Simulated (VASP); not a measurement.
# Germanium: GW quasiparticle gap, part 3 of 4

Wanted: how far GW moves the Kohn-Sham levels of Germanium. The cell has space group Fd-3m. The start is a cell from a database of measured crystal structures.

VASP 6.6.1, plane waves and PAW; the level of theory is named at each step.

So far, gap on the k-mesh (eV): step 4 (a start with a gap) 0.807; step 5 (empty bands) 0.807.

## 6. evGW0

This step: evGW0 on HSE06; plane waves and PAW (Ge_d_GW) (VASP 6.6.1).

The lowest NBANDSGW levels in G are updated for four passes while W stays fixed, so the result depends less on the starting levels.

INCAR reads:

```
SYSTEM = Ge
PREC = Accurate
ENCUT = 400
ISMEAR = 0
SIGMA = 0.01
LREAL = .FALSE.
LHFCALC = .TRUE.
AEXX = 0.25
GGA = PE
HFSCREEN = 0.2
LASPH = .TRUE.
NBANDS = 252
PRECFOCK = Fast
ALGO = EVGW0
NELMGW = 4
ENCUTGW = 180
NOMEGA = 48
NBANDSGW = 24
LWAVE = .FALSE.
LCHARG = .FALSE.
```

POSCAR reads:

```
Ge
1.0
    0.0000000000      2.8289100000      2.8289100000
    2.8289100000      0.0000000000      2.8289100000
    2.8289100000      2.8289100000      0.0000000000
Ge
2
Direct
    0.7500000000      0.7500000000      0.7500000000
    0.5000000000      0.5000000000      0.5000000000
```

KPOINTS reads:

```
Automatic mesh
0
Gamma
6 6 6
0 0 0
```

Potentials, in the order of the species: Ge_d_GW (LDA family, release 64).

The run starts from files that an earlier step left in the folder.

On the command line:

```
$ mpirun -np 4 vasp_std
```

What it wrote:

```text
[banner, memory and clock lines left out]
running    4 mpi-ranks, on    1 nodes
 distrk:  each k-point on    4 cores,    1 groups
 distr:  one band on    1 cores,    4 groups

 POSCAR found type information on POSCAR Ge
 POSCAR found :  1 types and       2 ions
 [... a notice as in an earlier step ...]

|                                                                             |
|           W    W    AA    RRRRR   N    N  II  N    N   GGGG   !!!           |
|           W    W   A  A   R    R  NN   N  II  NN   N  G    G  !!!           |
|           W    W  A    A  R    R  N N  N  II  N N  N  G       !!!           |
|           W WW W  AAAAAA  RRRRR   N  N N  II  N  N N  G  GGG   !            |
|           WW  WW  A    A  R   R   N   NN  II  N   NN  G    G                |
|           W    W  A    A  R    R  N    N  II  N    N   GGGG   !!!           |
|                                                                             |
|     The default for ENCUTGWSOFT is different in this version of VASP.       |
|     please manually set ENCUTGWSOFT =180 in the INCAR file.                 |
|                                                                             |

 LDA part: xc-table for (Slater+PW92), standard interpolation
 found WAVECAR, reading the header
 POSCAR, INCAR and KPOINTS ok, starting setup
 FFT: planning ... GRIDC
 FFT: planning ... GRID_SOFT
 FFT: planning ... GRID
 reading WAVECAR
 the WAVECAR file was read successfully
 initial charge from wavefunction
 available memory per node:     98.66 GB, setting MAXMEM to    101028

 The Fermi energy was updated, please check that it is located mid-gap
 values below the HOMO (VB) or above the LUMO (CB) will cause erroneous energies
 E-fermi :   3.1585

 calculate exact exchange contribution
 the WAVEDER file was read successfully
|                                                                             |
|           W    W    AA    RRRRR   N    N  II  N    N   GGGG   !!!           |
|           W    W   A  A   R    R  NN   N  II  NN   N  G    G  !!!           |
|           W    W  A    A  R    R  N N  N  II  N N  N  G       !!!           |
|           W WW W  AAAAAA  RRRRR   N  N N  II  N  N N  G  GGG   !            |
|           WW  WW  A    A  R   R   N   NN  II  N   NN  G    G                |
|           W    W  A    A  R    R  N    N  II  N    N   GGGG   !!!           |
|                                                                             |
|     Automatic setting of frequency mesh for GW failed. Frequency mesh       |
|     properly not suitable for determining QP energies. Consider             |
|     increasing number of kpoints.                                           |
|                                                                             |

energies w=
    0.000    0.000    0.426    0.000    0.850    0.000    1.271    0.000
    1.686    0.000    2.096    0.000    2.499    0.000    2.894    0.000
    3.282    0.000    3.663    0.000    4.037    0.000    4.405    0.000
    4.767    0.000    5.126    0.000    5.481    0.000    5.835    0.000
    6.188    0.000    6.543    0.000    6.900    0.000    7.262    0.000
    7.630    0.000    8.007    0.000    8.395    0.000    8.797    0.000
    9.214    0.000    9.652    0.000   10.114    0.000   10.605    0.000
   11.129    0.000   11.696    0.000   12.311    0.000   12.986    0.000
   13.733    0.000   14.569    0.000   15.514    0.000   16.597    0.000
   17.855    0.000   19.338    0.000   21.116    0.000   23.295    0.000
   26.030    0.000   29.569    0.000   34.324    0.000   41.048    0.000
   51.260    0.000   68.570    0.000  104.144    0.000  218.292    0.000
 responsefunction array rank=     264
 LDA part: xc-table for (Slater+PW92), standard interpolation

 min. memory requirement per mpi rank    484.9 MB, per node   1939.4 MB

 allocating  12 responsefunctions rank=   264
 shmem allocating  48 responsefunctions rank=   264
 response function shared by NCSHMEM nodes    1
 Doing           12  frequencies on each core in blocks of           48
NQ=   1    0.0000    0.0000    0.0000,
|.........|.........|.........|.........|.........|.........|.........|.........
 performed       1632000 updates of chi_q(r,r)
 total number of BLAS operations        876.32 Gflops
NQ=   2    0.1667    0.0000    0.0000,
|.........|.........|.........|.........|.........|.........|.........|.........
 performed       4087000 updates of chi_q(r,r)
 total number of BLAS operations       2224.76 Gflops
NQ=   3    0.3333    0.0000    0.0000,
|.........|.........|.........|.........|.........|.........|.........|.........
 performed       6542000 updates of chi_q(r,r)
 total number of BLAS operations       3512.14 Gflops
NQ=   4    0.5000    0.0000    0.0000,
|.........|.........|.........|.........|.........|.........|.........|.........
 performed       8707000 updates of chi_q(r,r)
 total number of BLAS operations       4526.56 Gflops
NQ=   5    0.1667    0.1667    0.0000,
|.........|.........|.........|.........|.........|.........|.........|.........
 performed      11162000 updates of chi_q(r,r)
 total number of BLAS operations       5715.33 Gflops
NQ=   6    0.3333    0.1667    0.0000,
|.........|.........|.........|.........|.........|.........|.........|.........
 performed      14657000 updates of chi_q(r,r)
 total number of BLAS operations       7505.40 Gflops
NQ=   7    0.5000    0.1667    0.0000,
|.........|.........|.........|.........|.........|.........|.........|.........
 performed      18152000 updates of chi_q(r,r)
 total number of BLAS operations       9211.58 Gflops
NQ=   8   -0.3333    0.1667    0.0000,
|.........|.........|.........|.........|.........|.........|.........|.........
 performed      21647000 updates of chi_q(r,r)
 total number of BLAS operations      10959.45 Gflops
NQ=   9   -0.1667    0.1667    0.0000,
|.........|.........|.........|.........|.........|.........|.........|.........
 performed      24755000 updates of chi_q(r,r)
 total number of BLAS operations      12576.58 Gflops
NQ=  10    0.3333    0.3333    0.0000,
|.........|.........|.........|.........|.........|.........|.........|.........
 performed      27210000 updates of chi_q(r,r)
 total number of BLAS operations      13765.35 Gflops
NQ=  11    0.5000    0.3333    0.0000,
|.........|.........|.........|.........|.........|.........|.........|.........
 performed      30705000 updates of chi_q(r,r)
 total number of BLAS operations      15444.01 Gflops
NQ=  12   -0.3333    0.3333    0.0000,
|.........|.........|.........|.........|.........|.........|.........|.........
 performed      33813000 updates of chi_q(r,r)
[...]
total number of BLAS operations      21725.56 Gflops
NQ=  16   -0.3333    0.5000    0.1667,
|.........|.........|.........|.........|.........|.........|.........|.........
 performed      46451000 updates of chi_q(r,r)
 total number of BLAS operations      23211.95 Gflops
 resolving degeneracies of screened two electron integrals

 calculate QP shifts <psi_nk| G(iteration)W_0 |psi_nk>: iteration 2
 allocating  12 responsefunctions rank=   264
 shmem allocating  48 responsefunctions rank=   264
 response function shared by NCSHMEM nodes    1
 Doing           12  frequencies on each core in blocks of           48
NQ=   1    0.0000    0.0000    0.0000,
|.........|.........|.........|.........|.........|.........|.........|.........
 performed       1632000 updates of chi_q(r,r)
 total number of BLAS operations        876.32 Gflops
NQ=   2    0.1667    0.0000    0.0000,
|.........|.........|.........|.........|.........|.........|.........|.........
 performed       4087000 updates of chi_q(r,r)
 total number of BLAS operations       2224.76 Gflops
NQ=   3    0.3333    0.0000    0.0000,
|.........|.........|.........|.........|.........|.........|.........|.........
 performed       6542000 updates of chi_q(r,r)
 total number of BLAS operations       3512.14 Gflops
NQ=   4    0.5000    0.0000    0.0000,
|.........|.........|.........|.........|.........|.........|.........|.........
 performed       8707000 updates of chi_q(r,r)
 total number of BLAS operations       4526.56 Gflops
NQ=   5    0.1667    0.1667    0.0000,
|.........|.........|.........|.........|.........|.........|.........|.........
 performed      11162000 updates of chi_q(r,r)
 total number of BLAS operations       5715.33 Gflops
NQ=   6    0.3333    0.1667    0.0000,
|.........|.........|.........|.........|.........|.........|.........|.........
 performed      14657000 updates of chi_q(r,r)
 total number of BLAS operations       7505.40 Gflops
NQ=   7    0.5000    0.1667    0.0000,
|.........|.........|.........|.........|.........|.........|.........|.........
 performed      18152000 updates of chi_q(r,r)
 total number of BLAS operations       9211.58 Gflops
NQ=   8   -0.3333    0.1667    0.0000,
|.........|.........|.........|.........|.........|.........|.........|.........
 performed      21647000 updates of chi_q(r,r)
 total number of BLAS operations      10959.45 Gflops
NQ=   9   -0.1667    0.1667    0.0000,
|.........|.........|.........|.........|.........|.........|.........|.........
 performed      24755000 updates of chi_q(r,r)
 total number of BLAS operations      12576.58 Gflops
NQ=  10    0.3333    0.3333    0.0000,
|.........|.........|.........|.........|.........|.........|.........|.........
 performed      27210000 updates of chi_q(r,r)
 total number of BLAS operations      13765.35 Gflops
NQ=  11    0.5000    0.3333    0.0000,
|.........|.........|.........|.........|.........|.........|.........|.........
 performed      30705000 updates of chi_q(r,r)
 total number of BLAS operations      15444.01 Gflops
NQ=  12   -0.3333    0.3333    0.0000,
|.........|.........|.........|.........|.........|.........|.........|.........
 performed      33813000 updates of chi_q(r,r)
 total number of BLAS operations      16949.00 Gflops
NQ=  13    0.5000    0.5000    0.0000,
|.........|.........|.........|.........|.........|.........|.........|.........
 performed      35808000 updates of chi_q(r,r)
 total number of BLAS operations      17979.11 Gflops
NQ=  14    0.5000    0.3333    0.1667,
|.........|.........|.........|.........|.........|.........|.........|.........
 performed      39666000 updates of chi_q(r,r)
 total number of BLAS operations      19893.02 Gflops
NQ=  15   -0.3333    0.3333    0.1667,
|.........|.........|.........|.........|.........|.........|.........|.........
 performed      43331000 updates of chi_q(r,r)
 total number of BLAS operations      21725.56 Gflops
NQ=  16   -0.3333    0.5000    0.1667,
|.........|.........|.........|.........|.........|.........|.........|.........
 performed      46451000 updates of chi_q(r,r)
 total number of BLAS operations      23211.95 Gflops
 resolving degeneracies of screened two electron integrals

 calculate QP shifts <psi_nk| G(iteration)W_0 |psi_nk>: iteration 3
 allocating  12 responsefunctions rank=   264
 shmem allocating  48 responsefunctions rank=   264
 response function shared by NCSHMEM nodes    1
 Doing           12  frequencies on each core in blocks of           48
NQ=   1    0.0000    0.0000    0.0000,
|.........|.........|.........|.........|.........|.........|.........|.........
 performed       1632000 updates of chi_q(r,r)
 total number of BLAS operations        876.32 Gflops
NQ=   2    0.1667    0.0000    0.0000,
|.........|.........|.........|.........|.........|.........|.........|.........
 performed       4087000 updates of chi_q(r,r)
 total number of BLAS operations       2224.76 Gflops
NQ=   3    0.3333    0.0000    0.0000,
|.........|.........|.........|.........|.........|.........|.........|.........
 performed       6542000 updates of chi_q(r,r)
 total number of BLAS operations       3512.14 Gflops
NQ=   4    0.5000    0.0000    0.0000,
|.........|.........|.........|.........|.........|.........|.........|.........
 performed       8707000 updates of chi_q(r,r)
 total number of BLAS operations       4526.56 Gflops
NQ=   5    0.1667    0.1667    0.0000,
|.........|.........|.........|.........|.........|.........|.........|.........
 performed      11162000 updates of chi_q(r,r)
 total number of BLAS operations       5715.33 Gflops
NQ=   6    0.3333    0.1667    0.0000,
|.........|.........|.........|.........|.........|.........|.........|.........
 performed      14657000 updates of chi_q(r,r)
 total number of BLAS operations       7505.40 Gflops
NQ=   7    0.5000    0.1667    0.0000,
|.........|.........|.........|.........|.........|.........|.........|.........
 performed      18152000 updates of chi_q(r,r)
 total number of BLAS operations       9211.58 Gflops
NQ=   8   -0.3333    0.1667    0.0000,
|.........|.........|.........|.........|.........|.........|.........|.........
 performed      21647000 updates of chi_q(r,r)
 total number of BLAS operations      10959.45 Gflops
NQ=   9   -0.1667    0.1667    0.0000,
|.........|.........|.........|.........|.........|.........|.........|.........
 performed      24755000 updates of chi_q(r,r)
 total number of BLAS operations      12576.58 Gflops
NQ=  10    0.3333    0.3333    0.0000,
|.........|.........|.........|.........|.........|.........|.........|.........
 performed      27210000 updates of chi_q(r,r)
 total number of BLAS operations      13765.35 Gflops
NQ=  11    0.5000    0.3333    0.0000,
|.........|.........|.........|.........|.........|.........|.........|.........
 performed      30705000 updates of chi_q(r,r)
 total number of BLAS operations      15444.01 Gflops
NQ=  12   -0.3333    0.3333    0.0000,
|.........|.........|.........|.........|.........|.........|.........|.........
 performed      33813000 updates of chi_q(r,r)
 total number of BLAS operations      16949.00 Gflops
NQ=  13    0.5000    0.5000    0.0000,
|.........|.........|.........|.........|.........|.........|.........|.........
 performed      35808000 updates of chi_q(r,r)
 total number of BLAS operations      17979.11 Gflops
NQ=  14    0.5000    0.3333    0.1667,
|.........|.........|.........|.........|.........|.........|.........|.........
 performed      39666000 updates of chi_q(r,r)
 total number of BLAS operations      19893.02 Gflops
NQ=  15   -0.3333    0.3333    0.1667,
|.........|.........|.........|.........|.........|.........|.........|.........
 performed      43331000 updates of chi_q(r,r)
 total number of BLAS operations      21725.56 Gflops
NQ=  16   -0.3333    0.5000    0.1667,
|.........|.........|.........|.........|.........|.........|.........|.........
 performed      46451000 updates of chi_q(r,r)
 total number of BLAS operations      23211.95 Gflops
 resolving degeneracies of screened two electron integrals

 calculate QP shifts <psi_nk| G(iteration)W_0 |psi_nk>: iteration 4
 entering main loop
```

Run time: 23 min. Hardware: 4 MPI ranks of Intel Xeon 6975P-C (Granite Rapids), shared host; peak memory 2.4 GiB.

## Rerun on a finer frequency grid

The log of the run of step 6 flags a fault:

```text
 -----------------------------------------------------------------------------
|                                                                             |
|           W    W    AA    RRRRR   N    N  II  N    N   GGGG   !!!           |
|           W    W   A  A   R    R  NN   N  II  NN   N  G    G  !!!           |
|           W    W  A    A  R    R  N N  N  II  N N  N  G       !!!           |
|           W WW W  AAAAAA  RRRRR   N  N N  II  N  N N  G  GGG   !            |
|           WW  WW  A    A  R   R   N   NN  II  N   NN  G    G                |
|           W    W  A    A  R    R  N    N  II  N    N   GGGG   !!!           |
|                                                                             |
|     Automatic setting of frequency mesh for GW failed. Frequency mesh       |
|     properly not suitable for determining QP energies. Consider             |
|     increasing number of kpoints.                                           |
|                                                                             |
 -----------------------------------------------------------------------------
```

With NOMEGA = 48 and the range left to VASP, the grid reaches 218 eV, and near 10 eV its points lie 0.46 eV apart. Its first step, 0.43 eV, is too large beside a starting gap of 0.81 eV. The warning suggests more k points, but the grid itself can be refined on the same mesh. A coarse grid also brings a wide broadening, because the default CSHIFT goes as OMEGAMAX/NOMEGA, and that shifts the quasiparticle levels.

The rerun takes more frequencies, sets the end of the grid's dense part (OMEGAMAX), and fixes CSHIFT so that grid and broadening can be tested one at a time. After a fresh ground state and empty bands, the GW step runs with these changes:

```diff
-NOMEGA = 48
+NOMEGA = 384
+MAXMEM = 1400
+OMEGAMAX = 30
+CSHIFT = 0.2
```

MAXMEM only caps each rank's memory. Started by `mpirun -np 14 vasp_std`, it gives these band edges in OUTCAR:

```text
 k-point   1 :       0.0000    0.0000    0.0000
  band No. old QP-enery  QP-energies   sigma(KS)   T+V_ion+V_H  V^pw_x(r,r')   Z            occupation Imag(sigma)
    ...
     14       2.4228       2.4205     -12.5489      14.9688     -13.0408       0.7818       2.0000       0.0052
    ...
 k-point   4 :       0.5000    0.0000    0.0000
  band No. old QP-enery  QP-energies   sigma(KS)   T+V_ion+V_H  V^pw_x(r,r')   Z            occupation Imag(sigma)
    ...
     15       3.4646       3.4622     -10.6476      14.1092      -7.0333       0.7839       0.0000      -0.0521
```

All runs of the test:

| run | NOMEGA | OMEGAMAX (eV) | CSHIFT (eV) | spacing near 10 eV (eV) | grid warning | gap (eV) | wall time |
| --- | --- | --- | --- | --- | --- | --- | --- |
| first run | 48 | default | default | 0.46 | yes | 1.085 | 23 min |
| the same again | 48 | default | default | 0.46 | yes | 1.085 | 20 min |
| test | 192 | 30 | 0.4 | 0.30 | no | 1.062 | 24 min |
| test | 192 | 30 | 0.2 | 0.30 | no | 1.041 | 31 min |
| rerun | 384 | 30 | 0.2 | 0.15 | no | 1.042 | 32 min |

Doubling the grid from 192 to 384 points moves the gap by 1 meV, and the warning is gone. Halving the broadening from 0.4 to 0.2 eV moves it by 20 meV. That leaves about 0.02 eV of doubt from the frequency integration. The first run was on 4 MPI ranks of Intel Xeon 6975P-C (Granite Rapids), shared host. The new runs used another build of VASP 6.6.1, on 14 MPI ranks of AMD EPYC (Zen 3) in a virtual machine, shared host.

The quasiparticle gap on this mesh is 1.04 eV, not 1.08 eV: the first grid put it 0.04 eV (4 %) too high. The GW correction to the starting gap is +0.23 eV in place of +0.28 eV. The smallest direct gap goes from 1.32 to 1.27 eV. Anything else that rests on VASP's first quasiparticle levels still carries the first grid's error. Convergence in the bands, the response cutoff and the k mesh is a separate matter, which this test doesn't settle.

[end of part 3 of 4]

[Lines on the potential files, build, host, timing and source positions are cut from VASP's logs without a mark.]

[Logs are printed without paths, hosts, clocks, repeated set-up lines and the standing remarks that a program may print on its own settings, such as how far it seeks lower states.]

[Hosts, paths, dates, database ids (printed as entryN), source tags and the programs' standing remarks are cut or masked in the printed files.]

[Pressures printed for these runs are not shown converged in the cutoff: they can be off by several GPa and have the wrong sign.]

[In band tables of VASP the shares of atoms and orbitals are scaled to a sum of 1 inside the atoms' spheres.]
